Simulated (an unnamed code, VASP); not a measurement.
# ZrNbTe3 in VASP and in the unnamed code

INCAR

```
ALGO = Normal
EDIFF = 1E-7
EDIFFG = -0.08
ENCUT = 500
GGA = PE
GGA_COMPAT = False
IBRION = 2
ISIF = 3
ISMEAR = 0
LASPH = True
LCHARG = False
LREAL = False
LWAVE = False
NELM = 120
NELMIN = 4
NSW = 36
PREC = Accurate
SIGMA = 0.2
```

Contents of KPOINTS:

```
k-points
0
Gamma
  3 3 3
```

POSCAR

```
ZrNbTe3
1.0
    5.0319045000      0.0000000000      0.0000000000
    0.0000000000      5.0319045000      0.0000000000
    0.0000000000      0.0000000000      5.0319045000
Zr Nb Te
1 1 3
Direct
    0.5000000000      0.5000000000      0.5000000000
    0.0000000000      0.0000000000      0.0000000000
    0.5000000000      0.0000000000      0.0000000000
    0.0000000000      0.5000000000      0.0000000000
    0.0000000000      0.0000000000      0.5000000000
```

Input for the unnamed code:

```yaml
crystal:
  lattice:
    - [5.0319045, 0.0, 0.0]
    - [0.0, 5.0319045, 0.0]
    - [0.0, 0.0, 5.0319045]
  atoms:
    - { symbol: Zr, position: [0.5, 0.5, 0.5] }
    - { symbol: Nb, position: [0.0, 0.0, 0.0] }
    - { symbol: Te, position: [0.5, 0.0, 0.0] }
    - { symbol: Te, position: [0.0, 0.5, 0.0] }
    - { symbol: Te, position: [0.0, 0.0, 0.5] }
basis:
  ecutwfc: 420
kpoints:
  mp_grid: { grid: [3, 3, 3] }
hamiltonian:
  xc: pbe
scf:
  occupations: { method: gaussian, width: 0.2 }
  lower_state_search: "off"
output:
  forces: true
  stress: true
  eigenvalues: true
relax:
  adjacent_minimum: "off"
  f_tol: 0.08
  max_steps: 16
  cell: { stress_tol: 0.8 }
```

Alike in both runs: task relaxation of cell and atoms; functional PBE; k mesh 3 × 3 × 3; occupations gaussian, width 0.2 eV; no spin polarisation.

|  | VASP | unnamed code |
| --- | --- | --- |
| version | VASP 6.6.1 | unnamed code |
| potentials or method | VASP PAW PBE potentials, release 64 (Zr_sv, Nb_sv, Te) | scalar-relativistic, plane waves, PAW |
| plane-wave cutoff (eV) | 500 | 420 |
| valence electrons in the cell | 43 | 73 |

The unnamed code gave:

```
gap on the k mesh at the Fermi level, each at its own relaxed structure (eV)  : none
relaxed volume (Å³/atom)                                                      : 30.98
relaxed length of the cell vector where the two differ most in proportion (Å) : 5.371
```

Q: What did VASP give for the same quantities?

A: gap on the k mesh at the Fermi level, each at its own relaxed structure (eV): none; relaxed volume (Å³/atom): 31.04; relaxed length of the cell vector where the two differ most in proportion (Å): 5.374.

A gap of «none» marks a metal or a gap that the smearing closes. VASP's potentials hold 43 valence electrons a cell and the unnamed code's 73, so a difference there can come from the potentials and not from the codes.

The k mesh is coarse, so the values compare programs but aren't converged. Spin-orbit coupling is off throughout. Noted on VASP's run: the volume moved by over 15 %; the highest band isn't always empty, so the run may have too few bands.

Time and hardware:

- unnamed code: 6.6 s of wall time on 1 thread of an Intel Xeon 6975P-C (Granite Rapids), started by `dft run input.yaml --threads 1 --pin off --max-ram 2560MiB --backend cpu --events-out ev --progress --plain --runs-dir out`.

Each run was timed once on a host shared with other jobs, which can slow it. The unnamed code's time covers its whole relaxation, of 5 steps. The unnamed code was a development build. These times show the scale of the cost.

Checking the settings:

The output of the VASP run above holds a warning:

```
Your highest band is occupied at some k-points! Unless you are
performing a calculation for an insulator or semiconductor, without
unoccupied bands, you have included TOO FEW BANDS!! Please increase
the parameter NBANDS in file INCAR to ensure that the highest band
is unoccupied at all k-points. It is always recommended to include
a few unoccupied bands to accelerate the convergence of
molecular-dynamics runs (even for insulators or semiconductors),
since the presence of unoccupied bands improves wavefunction
prediction and helps to suppress 'band-crossings'.
```

With 25 bands the highest one wasn't always empty. A run without an empty band can't tell whether further states should be occupied, and if they should, its results are off.

So the calculation was run again with this line in the INCAR, all else as before:

```
NBANDS = 35
```

The warning no longer appears.

|  | first run | second run |
| --- | --- | --- |
| energy per atom, σ → 0 (eV) | -5.1052 | -5.1110 |
| relaxed volume per atom (Å³) | 31.04 | 31.06 |
| relaxed length of the first cell vector (Å) | 5.374 | 5.375 |

With the change the energy per atom falls by 0.0058 eV. As far as this setting goes, the second run's values are the better ones. But the second run ends far from its input cell, whose plane waves it kept, so it should be relaxed again from there. The other settings and the input cell are as before, and weren't tested.

Both runs used VASP 6.6.1, the later one in a build with local bug fixes that don't change this comparison.
